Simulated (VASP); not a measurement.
## CaO: relaxation of the atoms with PBE

Slab: CaO, a slab with vacuum.

```xyz
8
Lattice="3.4209 0.0000 0.0000 0.0000 3.4209 0.0000 0.0000 0.0000 12.2569" Properties=species:S:1:pos:R:3 pbc="T T T"
Ca    0.0000    0.0000    2.5000
Ca    1.7105    1.7105    4.9190
Ca    0.0000    0.0000    7.3379
Ca    1.7105    1.7105    9.7569
O     1.7105    1.7105    2.5000
O     0.0000    0.0000    4.9190
O     1.7105    1.7105    7.3379
O     0.0000    0.0000    9.7569
```

The cell was built by a generator and needn't be a form met in nature.

```
Program                : VASP 6.6.1
Task                   : relaxation of the atoms
Functional             : PBE
Potentials or basis    : VASP PAW PBE potentials, release 64 (Ca_sv, O)
Cutoff                 : 520 eV
k mesh                 : 8 × 8 × 1
Occupations            : gaussian, width 0.03 eV
Spin                   : no spin polarisation
Dipole correction      : yes
Further INCAR settings : ALGO = Normal; EDIFF = 1e-07; IBRION = 2; EDIFFG = -0.01; NSW = 90
```

```json
{
  "Energy gained by relaxing": "1.4 meV/atom",
  "Ionic steps": "11",
  "Largest force after relaxing": "0.007 eV/Å",
  "Band gap on the k mesh": "2.56 eV, direct"
}
```

Forces in eV/Å, atoms in the order of the input:
```
Ca   0.000  0.000  0.003
Ca   0.000  0.000 -0.007
Ca   0.000  0.000  0.007
Ca   0.000  0.000 -0.003
O    0.000  0.000 -0.002
O    0.000  0.000  0.001
O    0.000  0.000 -0.001
O    0.000  0.000  0.002
```

The path:
```tsv
step	energy change (eV)	largest force (eV/Å)	pressure (GPa)
1	0.0000	0.1714	-2.74
2	-0.0054	0.1190	-2.69
3	-0.0098	0.0787	-2.56
4	-0.0105	0.0251	-2.49
5	-0.0105	0.0278	-2.49
6	-0.0107	0.0224	-2.45
7	-0.0111	0.0249	-2.35
8	-0.0108	0.0603	-2.14
9	-0.0111	0.0346	-2.29
10	-0.0113	0.0150	-2.27
11	-0.0113	0.0075	-2.24
```

Final structure:
```cif
data_structure
_symmetry_space_group_name_H-M 'P 1'
_symmetry_Int_Tables_number 1
_cell_length_a 3.4209
_cell_length_b 3.4209
_cell_length_c 12.2569
_cell_angle_alpha 90.000
_cell_angle_beta 90.000
_cell_angle_gamma 90.000
_cell_volume 143.44
loop_
_atom_site_label
_atom_site_type_symbol
_atom_site_fract_x
_atom_site_fract_y
_atom_site_fract_z
_atom_site_occupancy
Ca1 Ca 0.00000 0.00000 0.20583 1
Ca2 Ca 0.50000 0.50000 0.40086 1
Ca3 Ca 0.00000 0.00000 0.59914 1
Ca4 Ca 0.50000 0.50000 0.79417 1
O1 O 0.50000 0.50000 0.20727 1
O2 O 0.00000 0.00000 0.39979 1
O3 O 0.50000 0.50000 0.60021 1
O4 O 0.00000 0.00000 0.79273 1
```

Levels at points of the mesh, in eV from the valence-band top:
```csv
k point,band 28,band 29,band 30,band 31,band 32,band 33,band 34,band 35,band 36,band 37
"(0.00, 0.00, 0.00)",-0.38,-0.06,-0.06,0.00,0.00,2.56,3.69,4.19,4.97,5.29
"(0.50, 0.00, 0.00)",-1.17,-0.97,-0.97,-0.79,-0.79,5.04,5.04,6.52,6.52,6.71
"(0.50, 0.50, 0.00)",-0.74,-0.51,-0.51,-0.34,-0.34,3.90,3.90,5.11,5.11,6.24
```

It took 9.4 min on 2 MPI ranks on Intel(R) Xeon(R) Platinum 8375C CPU @ 2.90GHz (Ice Lake), on a shared host, peak memory 0.28 GiB a rank.

As with any semilocal functional, this PBE gap is likely too small.

A second look at the settings:

The output of the VASP run above holds a warning:

```
The minimum charge density times volume of the cell along the axis
of the dipole correction is larger 1E-1, which could mean that your
workfunction is not accurate as there is no field free region in
your cell. Please consider either increasing the size of your cell
along the dipole correction (vacuum dimension) or perhaps
increasing the precision of your calculation.
```

The vacuum is too thin. The density hasn't died away where the dipole correction puts its step in the potential, so the correction isn't reliable.

The run was repeated with 8 Å more vacuum around the slab, and nothing else changed.

The warning no longer appears.

|  | first run | second run |
| --- | --- | --- |
| gap on the k mesh (eV) | 2.56 | 2.85 |

With the change the gap rises by 0.29 eV. As far as this setting goes, the second run's values are the better ones. The other settings are as before, and weren't tested.

Both runs used VASP 6.6.1, the later one in a build with local bug fixes that don't change this comparison. The second took 14 min on one core of an Intel Xeon 6975P-C, on a shared host.

The run was launched with:

```sh
cat potpaw_PBE.64/Ca_sv/POTCAR potpaw_PBE.64/O/POTCAR > POTCAR
mpirun -np 2 vasp_std > vasp.out
```
